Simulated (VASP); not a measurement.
Si8N:

```
CELL_PARAMETERS angstrom
7.92617 0.00000 0.00000
-3.96308 6.86426 0.00000
0.00000 0.00000 2.98074
ATOMIC_POSITIONS crystal
Si 0.83498 0.16502 0.00000
Si 0.83498 0.66996 0.00000
Si 0.33004 0.16502 0.00000
Si 0.16502 0.83498 0.00000
Si 0.16502 0.33004 0.00000
Si 0.66996 0.83498 0.00000
Si 0.33333 0.66667 0.00000
Si 0.66667 0.33333 0.00000
N 0.00000 0.00000 0.50000
```

The cell was built from a structure type or drawn by symmetry, and may not be a known phase.

```yaml
Program: VASP 6.6.1
Task: relaxation of cell and atoms
Functional: PBE
Potentials_or_basis: VASP PAW PBE potentials, release 64 (Si, N)
Cutoff: 600 eV
k_mesh: 3 × 3 × 6
Occupations: gaussian, width 0.1 eV
Spin: no spin polarisation
```

At the start: pressure -0.0 GPa; volume 18.02 Å³/atom.

Question: Where does the relaxation end?

Answer: Over 9 steps the energy falls by 71.5 meV/atom and the volume is 17.17 Å³/atom (-4.7 %); space group P6/mmm (No. 191, to 0.1 Å) before and after.

The path:
```tsv
step	energy change (eV)	largest force (eV/Å)	pressure (GPa)	volume (Å³)
1	0.0000	0.3515	-0.02	162.17
2	-0.3595	0.0116	-2.14	161.95
3	-0.5105	0.3507	-2.71	161.50
4	-0.3766	0.4123	-2.22	159.86
5	-0.5417	0.4148	-2.81	161.14
6	-0.5915	0.2596	1.41	152.05
7	-0.6163	0.3023	-0.26	155.28
8	-0.6428	0.0634	0.00	154.67
9	-0.6439	0.0039	0.07	154.52
```

Final structure:
```xyz
9
Lattice="8.1777 0.0000 0.0000 -4.0889 7.0821 0.0000 0.0000 0.0000 2.6680" Properties=species:S:1:pos:R:3 pbc="T T T"
Si    6.1609    1.1644    0.0000
Si    4.0889    4.7533    0.0000
Si    2.0168    1.1644    0.0000
Si   -2.0720    5.9177    0.0000
Si    0.0000    2.3289    0.0000
Si    2.0720    5.9177    0.0000
Si    0.0000    4.7214    0.0000
Si    4.0889    2.3607    0.0000
N     0.0000    0.0000    1.3340
```

Caveat: the highest band isn't always empty, so the run may have too few bands.

The PBE cell relaxation behind this (9 atoms in its input) needed 11 min on one MPI rank of Intel Xeon 8259CL. Launch command: `mpirun -np 1 vasp_std > vasp.out`. The host was shared with other jobs, which can slow a run.

Refining the calculation:

The output of the VASP run above holds a warning:

```
Your highest band is occupied at some k-points! Unless you are
performing a calculation for an insulator or semiconductor, without
unoccupied bands, you have included TOO FEW BANDS!! Please increase
the parameter NBANDS in file INCAR to ensure that the highest band
is unoccupied at all k-points. It is always recommended to include
a few unoccupied bands to accelerate the convergence of
molecular-dynamics runs (even for insulators or semiconductors),
since the presence of unoccupied bands improves wavefunction
prediction and helps to suppress 'band-crossings'.
```

With 23 bands the highest one wasn't always empty. A run without an empty band can't tell whether further states should be occupied, and if they should, its results are off.

The run was repeated with this line in the INCAR, and nothing else changed:

```
NBANDS = 33
```

The warning no longer appears.

|  | first run | second run |
| --- | --- | --- |
| relaxed volume per atom (Å³) | 17.17 | 17.17 |
| relaxed length of the first cell vector (Å) | 8.178 | 8.178 |
| relaxed length of the third cell vector (Å) | 2.668 | 2.668 |

Here the values hardly move, which could only be known by checking. The table's cell vectors are those of the input file, which needn't be the axes named or drawn above.

Both runs used VASP 6.6.1, the later one in a build with local bug fixes. The second took 7.1 min on one core of an Intel Xeon Platinum 8375C, on a shared host.
